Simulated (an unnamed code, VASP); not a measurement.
## Ir in two plane-wave programs

One calculation is typed for both programs; each brings its own data sets. How far apart do they land? Of the first pair: The structure shown is the start of the unnamed-code relaxation below; VASP solves that cell, so the two are compared at the walk's first step.

Calculated with the unnamed code; plane waves, with VASP 6.6.1 beside it; single point at PBEsol and zone-centre phonons at PBEsol.

**1. Starting point**

The cell holds 3 atoms: 3 Ir. Its edges and angles: a = 2.715 Å, b = 2.715 Å, c = 32.668 Å, α = 90.0°, β = 90.0°, γ = 120.0°. Vacuum lies along c. The height across the vacuum is the one that the program set for its solve, not the one typed.

**2. The unnamed code: relaxation, PBEsol**

The unnamed code runs on its PAW soft_1 files.

The two programs are compared at the cell with which this relaxation starts, whose forces are those of its first step.

input.yaml

```yaml
crystal:
  lattice:
    - [2.71529, 0.0, 0.0]
    - [-1.35765, 2.35151, 0.0]
    - [0.0, 0.0, 17.43405]
  atoms:
    - { symbol: Ir, position: [0.0, 0.0, 0.372834] }
    - { symbol: Ir, position: [0.333333, 0.666667, 0.5] }
    - { symbol: Ir, position: [0.666667, 0.333333, 0.627166] }
  periodic: [true, true, false]
kpoints:
  mp_grid: { grid: [9, 9, 1] }
hamiltonian:
  xc: pbesol
  pseudopotentials: { kind: paw, paw: { folder: soft_1 }, xc_functional: pbe }
scf:
  occupations: { method: gaussian, width: 0.1 }
output:
  forces: true
  stress: true
  eigenvalues: true
relax:
  adjacent_minimum: "off"
  f_tol: 0.05
  max_steps: 80
  cell: { stress_2d_tol: 0.02 }
```

The run is started by

```bash
$ dft run input.yaml --threads 4 --pin off --max-ram 16384MiB --backend cpu --events-out ev --progress --plain --runs-dir out
```

Some long numbers in the logs are rounded to 6 decimals here.

Log:

```text
Warning: crystal.periodic: the lattice vector that does not repeat stood 0.000° off the slab's normal, 17.434 Å along it as the deck builds it. The run solves the slab on a vector along the normal, 32.668 Å long, with every atom where it was (on the deck's vector they left 13.00 Å outside them, and the widest stretch free of ions among them is 2.22 Å). A fractional position that the run reports is one of the run's ce [...]
Warning: the atoms were moved onto the symmetric positions of the space group found under crystal.symmetry.tolerance 1.0e-5 (fractional; no operation is sought that the atoms, as they stand in a round, miss by more than twice it, and no atom is moved by as much as it), and the run uses the moved positions. Before a round's move an operation carried an atom to 3.14e-6 Å from where it should land, the largest such dist [...]
[...]
SCF 3 converged in 15 iterations: F = -35399.212382 eV  dr2 = 1.29e-14
relax step   3: F+E_penalty+E_count = -35399.21238175 eV  Δ(F+E_penalty+E_count) = -1.303e-1 eV  max|allowed force component| = 1.681e-1 eV/Å  Δτ_max = 0.0315 Å  P = -2.691 N/m  Ω = 202.263 Å³  energy of the carried Pulay correction = +5.814e-4 eV  fix = [c, alpha, beta]  reactions: c -0.000 N/m  (15 SCF iters, accepted)
[...]
relax step   4: F+E_penalty+E_count = -35399.21742973 eV  Δ(F+E_penalty+E_count) = -5.048e-3 eV  max|allowed force component| = 4.551e-3 eV/Å  Δτ_max = 0.0074 Å  P = -0.060 N/m  Ω = 200.889 Å³  energy of the carried Pulay correction = +7.101e-4 eV  fix = [c, alpha, beta]  reactions: c -0.000 N/m  (5 SCF iters, dr2 threshold 3.00e-7 eV, accepted)
[...]
relax step   5: F+E_penalty+E_count = -35399.21743509 eV  Δ(F+E_penalty+E_count) = -5.360e-6 eV  max|allowed force component| = 1.857e-4 eV/Å  Δτ_max = 0.0002 Å  P = +0.000 N/m  Ω = 200.860 Å³  energy of the carried Pulay correction = +7.128e-4 eV  fix = [c, alpha, beta]  reactions: c +0.000 N/m  (4 SCF iters, dr2 threshold 4.26e-9 eV, accepted)
[...]
relax step   6: F+E_penalty+E_count = -35399.21662793 eV  Δ(F+E_penalty+E_count) = +8.072e-4 eV  max|allowed force component| = 8.999e-6 eV/Å  Δτ_max = 0.0000 Å  P = +0.013 N/m  Ω = 200.860 Å³  fix = [c, alpha, beta]  reactions: c +0.000 N/m  stress off target by 1.33e-2 N/m on what of the cell is left free  SCF on the basis re-selected at this cell (its energy is not comparable with the rows above)  (7 SCF iters)
basis re-selected at this cell: Δ(F+E_penalty+E_count) = +8.072e-4 eV, ΔP = +0.013 N/m vs the last step (what re-selecting the basis moved, of the pressure what is left beyond the Pulay correction that the steps carried, after the strain that the cell walked since its last selection, with what the two solves' SCF thresholds leave and, on support functions, any second-order correction that the steps lacked; it is no measure of the basis error at this ecutwfc). The dense FFT grid was sized anew with the basis: this SCF ran on 18×18×225 points, the steps before it on 20×20×225, so part of this shift can come from that change (see relax.cell in the input reference). [rest of the remark cut]
SCF converged after 7 iterations
Free energy (F): -35399.216628 eV
Harris-Foulkes:  -35399.216628 eV  (|F-HF|=6.55e-11)
Internal energy: -35399.195383 eV  (E = F + TS)
E sigma→0 (E₀):  -35399.206006 eV
Entropy (-TS):   -0.021244 eV (-7.081 meV/atom)
Fermi energy:    -5.444876 eV
--- Per-component energies (eV) ---
  E_band       = -1832.957867
  E_kinetic    = 1620.055440
  E_local      = -235329.231904  (includes V_loc(G=0)·N_el)
  E_nonlocal   = 580.656883
  E_hartree    = 116456.022434
  E_xc         = -685.614012
  E_vxc        = -767.105501  (∫ρ·V_xc dr)
  E_paw        = -27390.404117  (= ΣΔE_a)
  E_vpaw       = -849.378649  (= ΣTr[D̂ρ^β])
  E_aug_tail   = 0.001024  (compensation charges beyond the density's cutoff)
  E_ewald      = 109348.522824
  E_core_change = 0.796044  (= ΣΔE_core)
  E_smearing   = -0.021244  (= −TS)
  E_closure    = -0.000000  (closes the sum)
  Σ components = -35399.216628   (vs F -35399.216628, Δ=0.00e0)
--- Forces (eV/Å), atoms counted from 1 ---
  atom   1  Ir     0.00000000     0.00000000    -0.00000900
  atom   2  Ir     0.00000000     0.00000000     0.00000000
  atom   3  Ir    -0.00000000    -0.00000000     0.00000900
  max |Σ_I F_I| component: 9.25e-18 eV/Å
--- 2D stress c σ (N/m, compression-positive) ---
        0.013305      -0.000000       0.000000
       -0.000000       0.013305       0.000000
        0.000000       0.000000       0.000000
  P = ½ c Tr σ = 0.0133 N/m
--- Band table (eV; the first three rows and the last of 12) ---
  k-point 0: bands = ["-98.6213", "-98.0499", "-98.0483", "-55.6030", "-55.0511", "-55.0511", "-54.7814", "-54.6352", "-54.5041", "-54.5041", "-54.4998", "-54.4998", "-16.1556", "-14.0849", "-13.7702", "-9.6693", "-9.5091", "-9.5091", "-9.3215", "-8.9586", "-8.9586", "-8.6173", "-8.6173", "-6.8287", "-6.5979", "-6.5979", "-5.7454", "-5.7454", "-5.4103", "-4.6944", "-4.6944"]
  k-point 1: bands = ["-98.6145", "-98.0433", "-98.0418", "-55.5825", "-55.1509", "-55.0730", "-54.7585", "-54.6452", "-54.5883", "-54.5788", "-54.5251", "-54.5199", "-15.6569", "-13.5825", "-13.2786", "-10.1006", "-9.7646", "-9.6279", "-9.1054", "-8.9015", "-8.7606", "-8.6702", "-8.1918", "-7.6118", "-6.9057", "-6.7865", "-6.4718", "-5.7386", "-4.8128", "-4.6711", "-2.9577"]
  k-point 2: bands = ["-98.5972", "-98.0265", "-98.0255", "-55.5339", "-55.3831", "-55.1281", "-54.8110", "-54.7982", "-54.7154", "-54.6326", "-54.5778", "-54.5705", "-14.4351", "-12.6534", "-12.2496", "-10.9240", "-10.4946", "-9.5670", "-9.2789", "-8.7639", "-8.4082", "-8.3048", "-7.9263", "-7.5664", "-7.0030", "-6.6119", "-6.1732", "-5.8005", "-4.6262", "-3.5668", "-0.9375"]
  k-point 11: bands = ["-98.5556", "-97.9860", "-97.9860", "-55.5920", "-55.5920", "-55.4375", "-55.0178", "-55.0067", "-55.0067", "-54.9273", "-54.6455", "-54.6455", "-11.6730", "-11.6730", "-11.6248", "-10.7905", "-10.7905", "-9.4446", "-8.7802", "-8.7802", "-8.7592", "-8.7249", "-7.0678", "-7.0678", "-5.3783", "-5.3783", "-4.9594", "0.5846", "0.7524", "0.7524", "2.8700"]
--- Relaxed structure (5 steps of the walk, 4 accepted, 1 SCFs on fresh bases) ---
  F+E_penalty+E_count = -35399.21662793 eV   max|allowed force component| = 8.999e-6 eV/Å   (the final SCF, on the basis selected at the relaxed cell)
  cell:  # Å, volume = 200.8601 Å³
    - [2.664525, 2.8327807778746588e-6, 0]
    - [-1.332265, 2.307545, 0]
    - [0, 0, 32.6680736092]
  atoms:
    - { symbol: Ir, position: [1.0661089279916182e-18, 1.0661095823786031e-18, 0.200168] }
    - { symbol: Ir, position: [0.333333, 0.666667, 0.266836] }
    - { symbol: Ir, position: [0.666667, 0.333333, 0.333504] }
```

Elapsed: 9.7 s, on 4 threads of Arm Neoverse V2, shared host; peak memory 0.51 GiB.

**3. VASP: single point, PBEsol, start cell, pair 1**

The same cell, functional, mesh and smearing now go to VASP, with its own data sets.

Lines of VASP's logs that name or quote its potential files are left out.

INCAR

```
SYSTEM = Ir
PREC = Accurate
ENCUT = 400
EDIFF = 1E-06
NELM = 120
ISMEAR = 0
SIGMA = 0.1
LREAL = .FALSE.
ALGO = Normal
GGA = PS
NBANDS = 19
LASPH = .TRUE.
LORBIT = 11
LWAVE = .FALSE.
LCHARG = .FALSE.
ISIF = 2
LDIPOL = .TRUE.
IDIPOL = 3
DIPOL = 0.5 0.5 0.267
LVHAR = .TRUE.
GGA_COMPAT = .FALSE.
NELMDL = -8
KPAR = 2
```

POSCAR

```
Ir
1.0
    2.7152900000      0.0000030000      0.0000000000
   -1.3576470000      2.3515090000      0.0000000000
    0.0000000000      0.0000000000     32.6680740000
Ir
3
Direct
    0.0000000000      0.0000000000      0.1989712341
    0.3333329461      0.6666663832      0.2668362083
    0.6666664730      0.3333331916      0.3347011826
```

KPOINTS

```
Automatic mesh
0
Gamma
9 9 1
0 0 0
```

Potentials, in the order of the species: Ir (PBE family, release 64).

The run is started by

```bash
$ mpirun -np 2 vasp_std
```

Log:

```text
[banner, memory and clock lines left out]
running    2 mpi-ranks, on    1 nodes
 distrk:  each k-point on    1 cores,    2 groups
 distr:  one band on    1 cores,    1 groups

 POSCAR found type information on POSCAR Ir
 POSCAR found :  1 types and       3 ions
|                                                                             |
|               ----> ADVICE to this user running VASP <----                  |
|                                                                             |
|     You enforced a specific xc type in the INCAR file but a different       |
|     [... a line on the potential file left out ...]
|     I HOPE YOU KNOW WHAT YOU ARE DOING!                                     |
|                                                                             |

 LDA part: xc-table for (Slater+PW92), standard interpolation
 POSCAR, INCAR and KPOINTS ok, starting setup
 FFT: planning ... GRIDC
 FFT: planning ... GRID_SOFT
 FFT: planning ... GRID
 WAVECAR not read
 entering main loop
       N       E                     dE             d eps       ncg     rms          rms(c)
DAV:   1     0.202566197912E+03    0.20257E+03   -0.84520E+03   456   0.882E+02
DAV:   2    -0.135424376441E+02   -0.21611E+03   -0.20484E+03   604   0.299E+02
DAV:   3    -0.285392815539E+02   -0.14997E+02   -0.13898E+02   566   0.772E+01
DAV:   4    -0.291146954832E+02   -0.57541E+00   -0.52232E+00   625   0.148E+01
DAV:   5    -0.291389554477E+02   -0.24260E-01   -0.20737E-01   581   0.181E+00
DAV:   6    -0.291399768524E+02   -0.10214E-02   -0.10170E-02   651   0.284E-01
DAV:   7    -0.291400144962E+02   -0.37644E-04   -0.37642E-04   613   0.401E-02
DAV:   8    -0.291400152807E+02   -0.78444E-06   -0.78443E-06   515   0.635E-03    0.229E+01
DAV:   9    -0.275136140557E+02    0.16264E+01   -0.39515E+00   554   0.210E+01    0.987E+00
DAV:  10    -0.286745275300E+02   -0.11609E+01   -0.92809E+00   648   0.311E+01    0.905E+00
DAV:  11    -0.272397799521E+02    0.14347E+01   -0.49589E+00   669   0.248E+01    0.159E+00
DAV:  12    -0.272302759229E+02    0.95040E-02   -0.13209E-01   521   0.327E+00    0.269E-01
DAV:  13    -0.272297914893E+02    0.48443E-03   -0.72598E-03   634   0.698E-01    0.110E-01
DAV:  14    -0.272297228433E+02    0.68646E-04   -0.29170E-04   594   0.136E-01    0.755E-02
[...]
DAV:  18    -0.272296466549E+02   -0.70749E-05   -0.41173E-06   423   0.134E-02    0.452E-03
DAV:  19    -0.272296636722E+02   -0.17017E-04   -0.33578E-06   396   0.130E-02    0.595E-03
DAV:  20    -0.272296715784E+02   -0.79062E-05   -0.86233E-07   346   0.496E-03    0.135E-03
DAV:  21    -0.272296772678E+02   -0.56894E-05   -0.18241E-07   311   0.278E-03    0.102E-03
DAV:  22    -0.272296838632E+02   -0.65954E-05   -0.26963E-07   324   0.186E-03    0.546E-04
DAV:  23    -0.272296866602E+02   -0.27970E-05   -0.82894E-08   311   0.160E-03    0.298E-04
DAV:  24    -0.272296887134E+02   -0.20532E-05   -0.69535E-08   311   0.972E-04    0.173E-04
DAV:  25    -0.272296893186E+02   -0.60527E-06   -0.22424E-08   297   0.688E-04
   1 F= -.27229689E+02 E0= -.27218135E+02  d E =-.231077E-01
```

OUTCAR, selected parts (step 3):

```text
ion  position               nearest neighbor table
   1  0.000  0.000  0.199-   2 2.72   2 2.72   2 2.72
   2  0.333  0.667  0.267-   1 2.72   1 2.72   3 2.72   3 2.72   3 2.72   1 2.72
   3  0.667  0.333  0.335-   2 2.72   2 2.72   2 2.72

  LATTYP: Found a hexagonal cell.
 ALAT       =     2.7152900000
 C/A-ratio  =    12.0311546833

 Subroutine GETGRP returns: Found 12 space group operations
 (whereof  6 operations were pure point group operations)

The static configuration has the point symmetry C_3v.
 The point group associated with its full space group is D_3d.

 Found     12 irreducible k-points:

   k-points           NKPTS =     12   k-points in BZ     NKDIM =     12   number of bands    NBANDS=     19

   dimension x,y,z NGX =    18 NGY =   18 NGZ =  216
   dimension x,y,z NGXF=    36 NGYF=   36 NGZF=  432

   ENCUT  =  400.0 eV  29.40 Ry    5.42 a.u.   4.43  4.43 53.27*2*pi/ulx,y,z

   NELECT =      27.0000    total number of electrons

 k-points in reciprocal lattice and weights: Automatic mesh
   0.00000000  0.00000000  0.00000000       0.012
   0.11111111  0.00000000  0.00000000       0.074
   0.22222222  0.00000000  0.00000000       0.074
   0.33333333 -0.00000000  0.00000000       0.074
   0.44444444  0.00000000  0.00000000       0.074
   0.11111111  0.11111111  0.00000000       0.074
   0.22222222  0.11111111  0.00000000       0.148
   0.33333333  0.11111111  0.00000000       0.148
   0.44444444  0.11111111  0.00000000       0.074
   0.22222222  0.22222222  0.00000000       0.074
   0.33333333  0.22222222  0.00000000       0.148
   0.33333333  0.33333333  0.00000000       0.025

 dipolmoment           0.000000      0.000000      0.000001 electrons x Angstroem

 average (electrostatic) potential at core
       1 -60.6697       2 -61.2129       3 -60.6697

 E-fermi :  -2.2837

 k-point     1 :       0.0000    0.0000    0.0000
  band No.  band energies     occupation
    ...
     12      -3.4815      2.00000
     13      -3.3586      2.00000
     14      -3.3586      2.00000
     15      -2.5713      1.99995
     16      -2.5713      1.99995
     17      -2.0789      0.00378
     18      -1.6238      0.00000
     19      -1.6238      0.00000

 k-point     2 :       0.1111    0.0000    0.0000
  band No.  band energies     occupation
    ...
     12      -4.2443      2.00000
     13      -3.6067      2.00000
     14      -3.5243      2.00000
     15      -3.1905      2.00000
     16      -2.5674      1.99994
     17      -1.6678      0.00000
     18      -1.6030      0.00000
     19       0.1224      0.00000

 k-point     3 :       0.2222    0.0000    0.0000
  band No.  band energies     occupation
    ...
     12      -4.2099      2.00000
     13      -3.7138      2.00000
     14      -3.3600      2.00000
     15      -2.9297      2.00000
     16      -2.6222      2.00000
     17      -1.5623      0.00000
     18      -0.4908      0.00000
     19       2.1019      0.00000

  Total       -4.9872985     -4.9873001     -3.3857104     -0.0000013      0.0000000      0.0000000
  in kB      -38.3079819    -38.3079943    -26.0060094     -0.0000097      0.0000000      0.0000000
  external PRESSURE =     -34.2073285 kB  Pullay stress =       0.0000000 kB

  energy-cutoff  :      400.00
  volume of cell :      208.59
      direct lattice vectors                 reciprocal lattice vectors
     2.715290000  0.000003000  0.000000000     0.368284552  0.212629600  0.000000000
    -1.357647000  2.351509000  0.000000000    -0.000000470  0.425258573  0.000000000
     0.000000000  0.000000000 32.668074000     0.000000000  0.000000000  0.030610926

 POSITION                                       TOTAL-FORCE (eV/Angst)
 -----------------------------------------------------------------------------------
      0.00000      0.00000      6.50001         0.000000      0.000000      0.763338
     -0.00000      1.56767      8.71702        -0.000000      0.000000      0.000000
      1.35764      0.78384     10.93404         0.000000     -0.000000     -0.763338
 -----------------------------------------------------------------------------------
    total drift:                                0.000061      0.000061      0.000099

  FREE ENERGIE OF THE ION-ELECTRON SYSTEM (eV)
  ---------------------------------------------------
  free  energy   TOTEN  =       -27.2296893186 eV

  energy  without entropy=      -27.2065816117  energy(sigma->0) =      -27.21813547

 vacuum level on the upper side and lower side of the slab         3.186         3.186

 total charge
# of ion       s       p       d       tot
------------------------------------------
    1        0.663   0.568   6.902   8.133
    2        0.659   0.716   6.949   8.323
    3        0.663   0.568   6.902   8.133
--------------------------------------------------
tot          1.985   1.852  20.753  24.590

[... 3 further parts left out ...]
```

The run ends at a pressure of -3.42 GPa, with forces up to 0.76 eV/Å.

**4. Comparison**

Known differences besides the potentials themselves: the unnamed code cuts the interaction across the vacuum, VASP repeats the sheet with a dipole correction; the data sets hold 51 valence electrons in the unnamed code (on its PAW soft_1 files) and 27 in VASP; the unnamed code makes its cores anew for this functional, VASP keeps those of its PBE data sets; the unnamed code takes its cutoff from its data sets, VASP runs at 400 eV. Total energies have different zeros and are not compared.

Forces (eV/Å; atoms numbered as in POSCAR):

```
atom       unnamed x, y, z          VASP x, y, z
 Ir1   0.000, 0.000, 0.810   0.000, 0.000, 0.763
 Ir2   0.000, 0.000, 0.000   0.000, 0.000, 0.000
 Ir3  0.000, 0.000, -0.810  0.000, 0.000, -0.763
```

The forces differ by 22 meV/Å r.m.s., which is 6.1 % of the r.m.s. force of 0.360 eV/Å (both taken over all components). With vacuum in the cell, a pressure given here is an average over mostly empty space and none of the material.

**5. The unnamed code: relaxation, PBEsol**

The two programs are compared at the cell with which this relaxation starts, whose forces are those of its first step.

The structure compared here is the start of the unnamed-code relaxation; VASP solves that cell, so the two are compared at the walk's first step.

input.yaml

```yaml
crystal:
  lattice:
    - [2.664524998, 2.8328e-06, 0.0]
    - [-1.3322649522, 2.3075449209, 0.0]
    - [0.0, 0.0, 32.6680736092]
  atoms:
    - { symbol: Ir, position: [0.0, 0.0, 0.2001684493] }
    - { symbol: Ir, position: [0.3333333333, 0.6666666667, 0.2668362115] }
    - { symbol: Ir, position: [0.6666666667, 0.3333333333, 0.3335039737] }
  periodic: [true, true, false]
kpoints:
  mp_grid: { grid: [18, 18, 1] }
hamiltonian:
  xc: pbesol
  pseudopotentials: { kind: paw, paw: { folder: soft_1 }, xc_functional: pbe }
scf:
  occupations: { method: gaussian, width: 0.1 }
output:
  forces: true
  stress: true
  eigenvalues: true
  write_density: true
  write_potential: true
  elf: true
  volumetric_format: npy
relax:
  adjacent_minimum: "off"
  f_tol: 0.005
  max_steps: 80
  cell: { stress_2d_tol: 0.02 }
```

The run is started by

```bash
$ dft run input.yaml --threads 4 --pin off --max-ram 16384MiB --backend cpu --events-out ev --progress --plain --runs-dir out
```

Log:

```text
[...]
Crystal: 3 atoms, lattice volume = 200.860 Å³
Basis set: ecut = 420 eV, 3991 PW (Γ), exchange–correlation on 36×36×450 points (8 copies of the dense FFT grid, shifted against one another)
Bands: 31, of which v1, the nominal top of the filled ones, is band 26 counted from 1 (25 counted from 0)
Symmetry: 12 space group operations
[...]
k-points: 37 of 324
[...]
--- Relaxed structure (3 steps of the walk, 2 accepted, 1 SCFs on fresh bases) ---
[...]
cell:  # Å, volume = 200.8273 Å³
    - [2.664307, 2.832524405683833e-6, 0]
    - [-1.332156, 2.307357, 0]
    - [0, 0, 32.6680736092]
  atoms:
    - { symbol: Ir, position: [0, 0, 0.200219] }
    - { symbol: Ir, position: [0.333333, 0.666667, 0.2668362115] }
    - { symbol: Ir, position: [0.666667, 0.333333, 0.333453] }
[key lines of the parts left out:]
SCF converged after 6 iterations
Free energy (F): -35399.244660 eV
Fermi energy:    -5.493256 eV
P = ½ c Tr σ = 0.0037 N/m
```

The job ended after 19 s (4 threads of Arm Neoverse V2, shared host; peak memory 0.59 GiB).

(Continued in part 2 of 2.)

[Lines on the potential files, build, host, timing and source positions are cut from VASP's logs without a mark.]

[Logs are printed without paths, hosts, clocks, repeated set-up lines and the standing remarks that a program may print on its own settings, such as how far it seeks lower states.]

[Hosts, paths, dates, database ids (printed as entryN), source tags and the programs' standing remarks are cut or masked in the printed files.]
